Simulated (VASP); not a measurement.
# GaN (P6_3mc) in VASP: dielectric tensor with r2SCAN

Aim: the dielectric tensor of GaN with r2SCAN.

Everything below comes from runs of VASP 6.6.1. Logs are shortened: lines on timing, memory, paths and dates and some standing lists are left out, and cuts for length are marked.

## (1) The cell of the first run

It takes space group P6_3mc (No. 186, hexagonal). The conventional cell has a = 3.183 Å, b = 3.183 Å, c = 5.184 Å, α = 90.00°, β = 90.00°, γ = 120.00°. Ga (site symmetry 3m) has 4 N at 1.95 Å within 2.6 Å. N (site symmetry 3m) has 4 Ga at 1.95 Å within 2.6 Å.

## (2) Dielectric tensor, r2SCAN

Contents of INCAR:

```
SYSTEM = GaN
PREC = Accurate ; ENCUT = 520
EDIFF = 1E-8 ; ISMEAR = 0
SIGMA = 0.01 ; LREAL = .FALSE.
LASPH = .TRUE. ; NELM = 60
ALGO = Normal ; ISIF = 2
LWAVE = .FALSE. ; LCHARG = .FALSE.
METAGGA = R2SCAN ; LMIXTAU = .TRUE.
LCALCEPS = .TRUE. ; KPAR = 2
```

Contents of KPOINTS:

```
Automatic mesh
0
G
  9 9 4
  0 0 0
```

Contents of POSCAR:

```
GaN
1.0
    3.1831500546      0.0000000000      0.0000000000
   -1.5915750273      2.7566888113      0.0000000000
    0.0000000000      0.0000000000      5.1836268250
Ga N
2 2
Direct
    0.3333333333      0.6666666667     -0.0008868441
    0.6666666667      0.3333333333      0.4991131559
    0.3333333333      0.6666666667      0.3758868441
    0.6666666667      0.3333333333      0.8758868441
```

Potentials or basis: VASP PAW PBE potentials, release 64 (Ga_d, N).

Run with:

```console
$ cat potpaw_PBE.64/Ga_d/POTCAR potpaw_PBE.64/N/POTCAR > POTCAR
$ mpirun -np 2 vasp_std > vasp.out
```

OUTCAR:

```text
SYSTEM = GaN
   PREC = Accurate
   ENCUT = 520
   EDIFF = 1E-8
   ISMEAR = 0
   LREAL = .FALSE.
   LASPH = .TRUE.
   NELM = 60
   ISIF = 2
   METAGGA = R2SCAN

 ion  position               nearest neighbor table
   1  0.333  0.667  0.999-   4 1.95   4 1.95   4 1.95   3 1.95
   2  0.667  0.333  0.499-   3 1.95   3 1.95   3 1.95   4 1.95
   3  0.333  0.667  0.376-   2 1.95   2 1.95   2 1.95   1 1.95
   4  0.667  0.333  0.876-   1 1.95   1 1.95   1 1.95   2 1.95

  LATTYP: Found a hexagonal cell.
 ALAT       =     3.1831500546
 C/A-ratio  =     1.6284582053

  Lattice vectors:

 A1 = (   3.1831500546,   0.0000000000,   0.0000000000)
 A2 = (  -1.5915750273,   2.7566888113,   0.0000000000)
 A3 = (   0.0000000000,   0.0000000000,   5.1836268250)

Analysis of symmetry for initial positions (statically):
=====================================================================
 Subroutine PRICEL returns:
 Original cell was already a primitive cell.

 Routine SETGRP: Setting up the symmetry group for a
 hexagonal supercell.

 Subroutine GETGRP returns: Found 12 space group operations
 (whereof  6 operations were pure point group operations)
 out of a pool of 24 trial point group operations.

The static configuration has the point symmetry C_3v.
 The point group associated with its full space group is C_6v.

Analysis of symmetry for dynamics (positions and initial velocities):
=====================================================================
 Subroutine PRICEL returns:
 Original cell was already a primitive cell.

 Routine SETGRP: Setting up the symmetry group for a
 hexagonal supercell.

 Subroutine GETGRP returns: Found 12 space group operations
 (whereof  6 operations were pure point group operations)
 out of a pool of 24 trial point group operations.

The dynamic configuration has the point symmetry C_3v.
 The point group associated with its full space group is C_6v.

 Subroutine INISYM returns: Found 12 space group operations
 (whereof  6 operations are pure point group operations),
 and found     1 'primitive' translations

----------------------------------------------------------------------------------------

                                     Primitive cell

  volume of cell :      45.4861

  direct lattice vectors                    reciprocal lattice vectors
     3.183150055  0.000000000  0.000000000     0.314154213  0.181377019  0.000000000
    -1.591575027  2.756688811  0.000000000     0.000000000  0.362754039  0.000000000
     0.000000000  0.000000000  5.183626825     0.000000000  0.000000000  0.192915122

  length of vectors
     3.183150055  3.183150055  5.183626825     0.362754039  0.362754039  0.192915122

  position of ions in fractional coordinates (direct lattice)
     0.333333333  0.666666667  0.999113156
     0.666666667  0.333333333  0.499113156
     0.333333333  0.666666667  0.375886844
     0.666666667  0.333333333  0.875886844

  ion indices of the primitive-cell ions
   primitive index   ion index
                 1           1
                 2           2
                 3           3
                 4           4

----------------------------------------------------------------------------------------

 KPOINTS: Automatic mesh

Automatic generation of k-mesh.
 Grid dimensions read from file:
 generate k-points for:    9    9    4

 Generating k-lattice:

  Cartesian coordinates                     Fractional coordinates (reciprocal lattice)
     0.034906024  0.020153002  0.000000000     0.111111111  0.000000000  0.000000000
     0.000000000  0.040306004  0.000000000     0.000000000  0.111111111  0.000000000
     0.000000000  0.000000000  0.048228780     0.000000000  0.000000000  0.250000000

  Length of vectors
     0.040306004  0.040306004  0.048228780
[... 41 lines left out ...]
   ions per type =               2   2
   NGX,Y,Z   is equivalent  to a cutoff of  12.53, 12.53, 12.83 a.u.
   NGXF,Y,Z  is equivalent  to a cutoff of  25.07, 25.07, 25.66 a.u.
 SYSTEM =  GaN
   PREC   = accura    normal or accurate (medium, high low for compatibility)
   ISTART =      0    job   : 0-new  1-cont  2-samecut
   ICHARG =      2    charge: 1-file 2-atom 10-const
   ISPIN  =      1    spin polarized calculation?
   LNONCOLLINEAR =      F non collinear calculations
   LSORBIT =      F    spin-orbit coupling
   LASPH  =      T    aspherical Exc in radial PAW
   ENCUT  =  520.0 eV  38.22 Ry    6.18 a.u.   5.92  5.92  9.64*2*pi/ulx,y,z
   NELM   =     60;   NELMIN=  2; NELMDL= -5     # of ELM steps
   EDIFF  = 0.1E-07   stopping-criterion for ELM
   LREAL  =      F    real-space projection
   EDIFFG = 0.1E-06   stopping-criterion for IOM
   NSW    =      0    number of steps for IOM
   IBRION =     -1    ionic relax: 0-MD 1-quasi-New 2-CG
   NFREE  =      0    steps in history (QN), initial steepest desc. (CG)
   ISIF   =      2    stress and relaxation
   ISYM   =      2    0-nonsym 1-usesym 2-fastsym
   POTIM  = 0.5000    time-step for ionic-motion
   TEBEG  =    0.0;   TEEND  =   0.0 temperature during run
   PSTRESS=    0.0 pullay stress
   NELECT =      36.0000    total number of electrons
   NUPDOWN=      -1.0000    fix difference up-down
   EMIN   =  10.00;   EMAX   =-10.00  energy-range for DOS
   EFERMI =   0.00;   METHOD = LEGACY
   ISMEAR =     0;   SIGMA  =   0.01  broadening in eV -4-tet -1-fermi 0-gaus
   EFERMI_NEDOS =   21; number of points for ismear=-14 and -15
   IALGO  =     38    algorithm
   IMIX   =      4    mixing-type and parameters
     AMIX     =   0.40;   BMIX     =  1.00
     AMIX_MAG =   1.60;   BMIX_MAG =  1.00
  volume/ion in A,a.u.               =      11.37        76.74
  Fermi-wavevector in a.u.,A,eV,Ry     =   1.514315  2.861640 31.200186  2.293149
  Thomas-Fermi vector in A             =   2.623989
   LORBIT       =      0    0 simple, 1 ext, 2 COOP (PROOUT), +10 PAW based schemes
   METAGGA = R2SCAN    functional components
   LHFCALC =     F    Hartree Fock is set to
   AEXX    =    0.0000 exact exchange contribution
   IVDW    =     0    specifies the selected vdW correction
   LEPSILON=     F    determine dielectric tensor
   LRPA    =     F    only Hartree local field effects (RPA)
   LRPA       =     F
 non-spin polarized calculation
 Gauss-broadening in eV      SIGMA  =   0.01
  energy-cutoff  :      520.00
  volume of cell :       45.49
 maximum number of plane-waves:      1248
 NGX is ok and might be reduce to    24

 Total electronic dipole moment: p[elc]=(     0.00000    -0.00000     5.16514 ) |e| Angst

 number of electron      35.9999993 magnetization

 Free energy of the ion-electron system (eV)
  ---------------------------------------------------
  ext. energy  EPLUGINS =         0.00000000
  ---------------------------------------------------
  free energy    TOTEN  =       -43.87239327 eV

  energy without entropy =      -43.87239327  energy(sigma->0) =      -43.87239327

 E-fermi :   5.1560     XC(G=0): -12.6635

 val. band max:        5.1013957840   @ k =   0.0000   0.0000   0.0000
 cond. band min:   10000.0000000000   @ k =   0.0000   0.0000   0.0000
 fundamental gap:   9994.8986042160
 Fermi energy:         5.1560353632

 k-point     1 :       0.0000    0.0000    0.0000
  band No.  band energies     occupation
      1     -11.7108      2.00000
      2     -10.7043      2.00000
      3      -8.7270      2.00000
      4      -8.7118      2.00000
      5      -8.7118      2.00000
      6      -8.6434      2.00000
[... 589 lines left out ...]
     21   10000.0000      0.00000
     22   10000.0000      0.00000

 [... further k-points ...]

------------------------ aborting loop because EDIFF is reached ----------------------------------------

            Ionic dipole moment: p[ion]=(     0.00000     0.00000    40.09955 ) |e| Angst

 Total electronic dipole moment: p[elc]=(     0.00000     0.00000     5.17632 ) |e| Angst

 MACROSCOPIC STATIC DIELECTRIC TENSOR (including local field effects)
 ------------------------------------------------------
           5.308975     0.000000     0.000000
          -0.000000     5.308975     0.000000
           0.000000     0.000000     5.445485
 ------------------------------------------------------

 PIEZOELECTRIC TENSOR (including local field effects) (e Angst)
          XX          YY          ZZ          XY          YZ          ZX
  --------------------------------------------------------------------------------
  x     0.00000     0.00000     0.00000     0.00000    -0.00000     1.55855
  y     0.00000     0.00000     0.00000    -0.00000     1.55857     0.00000
  z     1.42269     1.42269    -2.85210     0.00000     0.00000     0.00000

 PIEZOELECTRIC TENSOR (including local field effects) (C/m^2)
          XX          YY          ZZ          XY          YZ          ZX
  --------------------------------------------------------------------------------
  x     0.00000     0.00000     0.00000     0.00000    -0.00000     0.54897
  y     0.00000     0.00000     0.00000    -0.00000     0.54898     0.00000
  z     0.50112     0.50112    -1.00461     0.00000     0.00000     0.00000

 BORN EFFECTIVE CHARGES (including local field effects) (in |e|, cummulative output)
 ---------------------------------------------------------------------------------
 ion    1
    1     2.62900     0.00000    -0.00000
    2     0.00000     2.62900     0.00000
    3     0.00000    -0.00000     2.75714
 ion    2
    1     2.62900     0.00000     0.00000
    2     0.00000     2.62900     0.00000
    3     0.00000     0.00000     2.75714
 ion    3
    1    -2.62900     0.00000     0.00000
    2     0.00000    -2.62900     0.00000
    3     0.00000     0.00000    -2.75714
 ion    4
    1    -2.62900     0.00000     0.00000
    2     0.00000    -2.62900    -0.00000
    3    -0.00000    -0.00000    -2.75714

  FORCE on cell =-STRESS in cart. coord.  units (eV):
  Direction    XX          YY          ZZ          XY          YZ          ZX
  --------------------------------------------------------------------------------------
  -------------------------------------------------------------------------------------
  Total        0.3196819      0.3196819      0.2822187      0.0000000     -0.0000000      0.0000000
  in kB       11.2603023     11.2603023      9.9407171      0.0000000     -0.0000000      0.0000000
  external PRESSURE =      10.8204405 kB  Pullay stress =       0.0000000 kB

 VOLUME and BASIS-vectors are now :
 -----------------------------------------------------------------------------
  energy-cutoff  :      520.00
  volume of cell :       45.49
      direct lattice vectors                 reciprocal lattice vectors
     3.183150055  0.000000000  0.000000000     0.314154213  0.181377019  0.000000000
    -1.591575027  2.756688811  0.000000000     0.000000000  0.362754039  0.000000000
     0.000000000  0.000000000  5.183626825     0.000000000  0.000000000  0.192915122

 POSITION                                       TOTAL-FORCE (eV/Angst)
 -----------------------------------------------------------------------------------
     -0.00000      1.83779      5.17903        -0.000000      0.000000      0.005045
      1.59158      0.91890      2.58722         0.000000     -0.000000      0.005045
     -0.00000      1.83779      1.94846        -0.000000      0.000000     -0.005045
      1.59158      0.91890      4.54027        -0.000000     -0.000000     -0.005045
 -----------------------------------------------------------------------------------
    total drift:                                0.000002      0.000004      0.034540

  FREE ENERGIE OF THE ION-ELECTRON SYSTEM (eV)
  ---------------------------------------------------
  free  energy   TOTEN  =       -43.8723932707 eV

  energy  without entropy=      -43.8723932707  energy(sigma->0) =      -43.87239327
```

Run time: 38 min. Hardware: 2 MPI ranks of Intel Xeon Platinum 8488C (Sapphire Rapids), shared host; peak memory 0.69 GiB.

What came out:

```yaml
Band_gap_on_the_k_mesh: 2.34 eV
Electronic_dielectric_tensor_diagonal: 5.31, 5.31, 5.45
Born_charges_mean_of_the_diagonal: Ga +2.67; N -2.67 e
```

Electronic dielectric tensor:
```
5.31 0.00 0.00
0.00 5.31 0.00
0.00 0.00 5.45
```

Born effective charge tensors (e):
atom 1, Ga
```
2.63 0.00 0.00
0.00 2.63 0.00
0.00 0.00 2.76
```
atom 2, Ga
```
2.63 0.00 0.00
0.00 2.63 0.00
0.00 0.00 2.76
```
atom 3, N
```
-2.63  0.00  0.00
 0.00 -2.63  0.00
 0.00  0.00 -2.76
```
atom 4, N
```
-2.63  0.00  0.00
 0.00 -2.63  0.00
 0.00  0.00 -2.76
```

Dipole moments of the cell (e·Å, modulo the quantum; the electronic one includes what the last applied field induces): ionic 0.000, 0.000, 40.100; electronic 0.000, 0.000, 5.176

Caveat: the PAW data sets were made with another functional, which shifts forces and pressure a little.

Where the log of VASP gives a gap of about 10000 eV, its empty bands hold a placeholder energy. The results here don't use that gap.

Checking the settings:

The output of the VASP run above holds a warning:

```
One or more components of EFIELD_PEAD are too large for comfort. In
all probability, you are too near to the onset of Zener tunneling.
Possible SOLUTIONS:
) Choose a smaller electric field.
) Use a less dense grid of k-points.
```

The finite field is too strong for this gap and k mesh. Near the onset of Zener tunnelling the polarised state is no longer stable, and the response needn't be linear. A weaker field also needs a tight EDIFF, as the signal shrinks with it.

So the calculation was run again with this line in the INCAR, all else as before:

```
EFIELD_PEAD = 0.002 0.002 0.002
```

The warning no longer appears.

|  | first run | second run |
| --- | --- | --- |
| electronic dielectric constant, mean of the diagonal | 5.35 | 5.33 |
| largest Born charge in size, mean of the diagonal (e) | 2.67 | 2.72 |

With the change the largest Born charge rises by 0.05 e. The weaker field's signal is nearer the noise of the electronic convergence, so the difference is a guide to the uncertainty rather than a correction.

Both runs used VASP 6.6.1, the later one in a build with local bug fixes that don't change this comparison. The second took 24 min on one core of an Intel Xeon 6975P-C, on a shared host.
